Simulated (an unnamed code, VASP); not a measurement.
AgBr: results and run times by method

The system is a crystal of composition AgBr. A run at the G₀W₀+BSE@PBE level (2 atoms, 6×6×6 k mesh) took 4.4 min in VASP, with 4 MPI ranks on an Intel Xeon Platinum 8559C (Emerald Rapids).

Cell: 2 atoms, space group Fm-3m, edges of 4.059 Å, angles of 60°, 23.64 Å³ per atom. Single points, run with VASP 6.6.1. Settings: no spin polarisation.

Method        Basis                       k mesh  Gap (eV)  Lowest direct exciton (eV)  Pressure (GPa)  Wall time  Hardware                                                  Notes
PBE           PAW (Ag, Br), 520 eV        6×6×6   0.67      –                           2.3             9.4 s      1 MPI rank, AMD EPYC 7R43 (Zen 3)
r²SCAN        PAW (Ag, Br), 550 eV        6×6×6   1.25      –                           1.1             27 s       1 MPI rank, Intel Xeon 6975P-C (Granite Rapids)
HF            PAW (Ag, Br), 400 eV        4×4×4   9.53      –                           9.6             5.4 min    1 MPI rank, AMD EPYC 9R14 (Zen 4)
B3LYP         PAW (Ag, Br), 400 eV        4×4×4   2.38      –                           5.0             2.6 min    1 MPI rank, Intel Xeon Platinum 8488C (Sapphire Rapids)
HSE06         PAW (Ag, Br), 520 eV        6×6×6   2.02      –                           1.9             12 min     4 MPI ranks, Intel Xeon Platinum 8559C (Emerald Rapids)   PRECFOCK = Fast; also bands on a path
PBE0          PAW (Ag, Br), 520 eV        6×6×6   2.67      –                           1.8             12 min     4 MPI ranks, Intel Xeon Platinum 8559C (Emerald Rapids)   PRECFOCK = Fast; also bands on a path
G₀W₀@LDA      PAW (Ag_GW, Br_GW), 500 eV  4×4×4   1.90      –                           –               4.7 min    4 MPI ranks, Intel Xeon Platinum 8259CL (Cascade Lake)    312 bands; screening to 200 eV; PRECFOCK = Fast
G₀W₀@PBE      PAW (Ag_GW, Br_GW), 300 eV  6×6×6   1.89      –                           –               2.3 min    4 MPI ranks, Intel Xeon 6975P-C (Granite Rapids)          164 bands; screening to 150 eV; PRECFOCK = Fast
evGW₀@PBE     PAW (Ag_GW, Br_GW), 500 eV  4×4×4   2.22      –                           –               5.3 min    4 MPI ranks, Intel Xeon Platinum 8488C (Sapphire Rapids)  312 bands; screening to 200 eV; 4 iterations; PRECFOCK = Fast
G₀W₀+BSE@PBE  PAW (Ag_GW, Br_GW), 220 eV  6×6×6   1.80      3.31                        –               4.4 min    4 MPI ranks, Intel Xeon Platinum 8559C (Emerald Rapids)   109 bands; screening to 120 eV; BSE over 6 filled and 4 empty bands; PRECFOCK = Fast in GW

No ratio to PBE is drawn for the higher levels, since the runs differ in hardware and settings. The gap is 1.35 eV wider with HSE06 than with PBE. The 1.90 eV of G₀W₀@LDA is a quasiparticle gap; its starting point has 0.39 eV. The exciton of G₀W₀+BSE@PBE is to be compared with that run's direct quasiparticle gap of 3.63 eV. The times of r²SCAN, HF, B3LYP, HSE06 and PBE0 include a first step with PBE, which took 6.7 s, 4.9 s, 3.8 s, 5.0 s and 6.2 s. Of the 4.4 min for G₀W₀+BSE@PBE, the GW step itself took 2.6 min and the BSE step took 90 s.

The starting cell is the same as above. Relaxations of cell and atoms, run with the unnamed code. Settings: no spin polarisation.

Method  Basis              k mesh  Relaxed volume (Å³/atom)  Gap (eV)  Hardware                          Notes
PBE-D4  all-electron LAPW  8×8×8   23.56                     0.67      1 thread, Arm Neoverse V1
r²SCAN  PAW, 500 eV        8×8×8   24.20                     1.29      1 thread, Arm Neoverse V2         also fields on a grid
HF      PAW, 420 eV        4×4×4   30.54                     9.39      2 threads, Arm Neoverse V1
HSE06   PAW, 420 eV        4×4×4   24.90                     2.05      2 threads, AMD EPYC 9R14 (Zen 4)  also fields on a grid

No ratio to PBE-D4 is drawn for r²SCAN or HSE06, since the runs differ in hardware and settings.

The cell is the same as at the start above. Single points with forces and stress, run with the unnamed code. Settings: plane waves to 420 eV with PAW; no spin polarisation.

Method  k mesh  Gap (eV)  Pressure (GPa)  Hardware                                            Notes
PBE     4×4×4   0.67      2.6             1 thread, AMD EPYC 7R43 (Zen 3)
PBE0    6×6×6   2.69      2.0             1 × NVIDIA H100 + 2 threads, AMD EPYC 7R13 (Zen 3)  also bands on a path

Each step of the G₀W₀+BSE@PBE run was launched with:
    mpirun -np 4 vasp_std > vasp.out

Times are wall-clock times, each measured once on a shared host, where other jobs can slow it. The unnamed code was a development build of December 2026. Gaps are read on the k mesh, which can miss the band edges. Results belong to these settings; their convergence is not shown here.

Refining the calculation:

The output of one of the VASP runs behind these results (AgBr, GW on LDA, 4×4×4 mesh) holds a warning:

```
Automatic setting of frequency mesh for GW failed. Frequency mesh
properly not suitable for determining QP energies. Consider
increasing number of kpoints.
```

The frequency grid, with NOMEGA = 50 and OMEGAMAX left to VASP, is too coarse for a Kohn–Sham gap of 0.39 eV. The warning speaks of k-points, but it appears when OMEGAMAX/NOMEGA is more than about half the Kohn–Sham gap, and a denser frequency grid ends it on the same k mesh.

So the calculation was run again with these lines in the INCAR, and nothing else changed:

```
NOMEGA = 176
OMEGAMAX = 30
```

The warning no longer appears. A third run, with NOMEGA = 272, tests whether that is enough.

|  | first run | second run | third run |
| --- | --- | --- | --- |
| quasiparticle gap (eV) | 1.90 | 1.88 | 1.87 |
| least direct quasiparticle gap (eV) | 3.57 | 3.55 | 3.54 |

Here the coarse grid did little harm: the three values of the gap lie within 0.03 eV, and those of the direct gap within 0.03 eV. That could only be known by checking. The k mesh, the bands and the response cutoff are unchanged, so this says nothing about their convergence.

All runs used VASP 6.6.1, the later ones in a build with local bug fixes that don't change this comparison. The second took 272 s on one core of an Intel Xeon 6975P-C, on a shared host.

Launch command of one of the unnamed-code runs:

```sh
dft run input.yaml --threads 1 --pin off --max-ram 3072MiB --backend cpu --events-out ev --progress --plain --runs-dir out
```
